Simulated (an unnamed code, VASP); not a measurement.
## One calculation of MgO, two programs

File INCAR:

```
PREC = Accurate
ENCUT = 600
EDIFF = 1E-6
ISMEAR = 0
SIGMA = 0.05
LREAL = F
LASPH = T
NELM = 120
ALGO = Normal
ISIF = 2
LWAVE = F
LCHARG = F
NBANDS = 15
GGA_COMPAT = F
```

KPOINTS

```
Automatic mesh
0
Gamma
  9 9 8
```

The input POSCAR:

```
MgO
1.0
    2.8498802763      0.0000000000      0.0000000000
   -1.4249401382      2.4680687170      0.0000000000
    0.0000000000      0.0000000000      2.6394848000
Mg O
1 1
Direct
    0.0000000000      0.0000000000      0.0000000000
    0.3333333333      0.6666666667      0.5000000000
```

Input for the unnamed code:

```yaml
crystal:
  lattice:
    - [2.8498802763, 0.0, 0.0]
    - [-1.4249401382, 2.468068717, 0.0]
    - [0.0, 0.0, 2.6394848]
  atoms:
    - { symbol: Mg, position: [0.0, 0.0, 0.0] }
    - { symbol: O, position: [0.3333333333, 0.6666666667, 0.5] }
basis:
  ecutwfc: 420
kpoints:
  mp_grid: { grid: [9, 9, 8] }
hamiltonian:
  xc: lda
scf:
  occupations: { method: gaussian, width: 0.05 }
output:
  forces: true
  stress: true
  eigenvalues: true
```

Change from the starting cell: strain -0.030 along x and y, -0.015 along z, atoms carried along.

Alike in both runs: task single point; functional LDA; k mesh 9 × 9 × 8; occupations gaussian, width 0.05 eV; no spin polarisation.

```csv
,VASP,unnamed code
version,VASP 6.6.1,unnamed code
potentials or method,"VASP PAW LDA potentials, release 64 (Mg_sv, O), cutoff 600 eV","scalar-relativistic, plane waves, PAW"
valence electrons in the cell,16,16
```

VASP gave:

- gap on the k mesh at the Fermi level (eV): 3.58
- least direct gap on the mesh (eV): 4.09

Which values does the unnamed code return?

gap on the k mesh at the Fermi level (eV): 3.55; least direct gap on the mesh (eV): 4.07.

LDA's correlation is that of Perdew and Zunger in VASP and of Perdew and Wang (1992) in the unnamed code.

Noted on VASP's run: the cutoff is short for stress, so the pressure is rough.

Follow-up:

A setting needs another look in the VASP run above. ENCUT = 600 eV leaves little margin over the default cutoff (ENMAX) of the Mg_sv potential. An incomplete basis shows most in the stress, where it acts as a false pressure (Pulay stress), and so also in a relaxed cell. The usual choice for stresses is about 1.3 times the largest ENMAX.

The run was repeated with this line in the INCAR, all else as before:

```
ENCUT = 650
```

|  | first run | second run |
| --- | --- | --- |
| pressure (GPa) | 1.28 | 0.92 |
| gap on the k mesh (eV) | 3.58 | 3.57 |

With the change the pressure falls by 0.36 GPa. As far as this setting goes, the second run's values are the better ones. The other settings and the input cell are as before, and weren't tested.

Both runs used VASP 6.6.1, the later one in a build with local bug fixes that don't change this comparison.

The VASP run was launched with:

```sh
cat potpaw_LDA.64/Mg_sv/POTCAR potpaw_LDA.64/O/POTCAR > POTCAR
mpirun -np 1 vasp_std > vasp.out
```
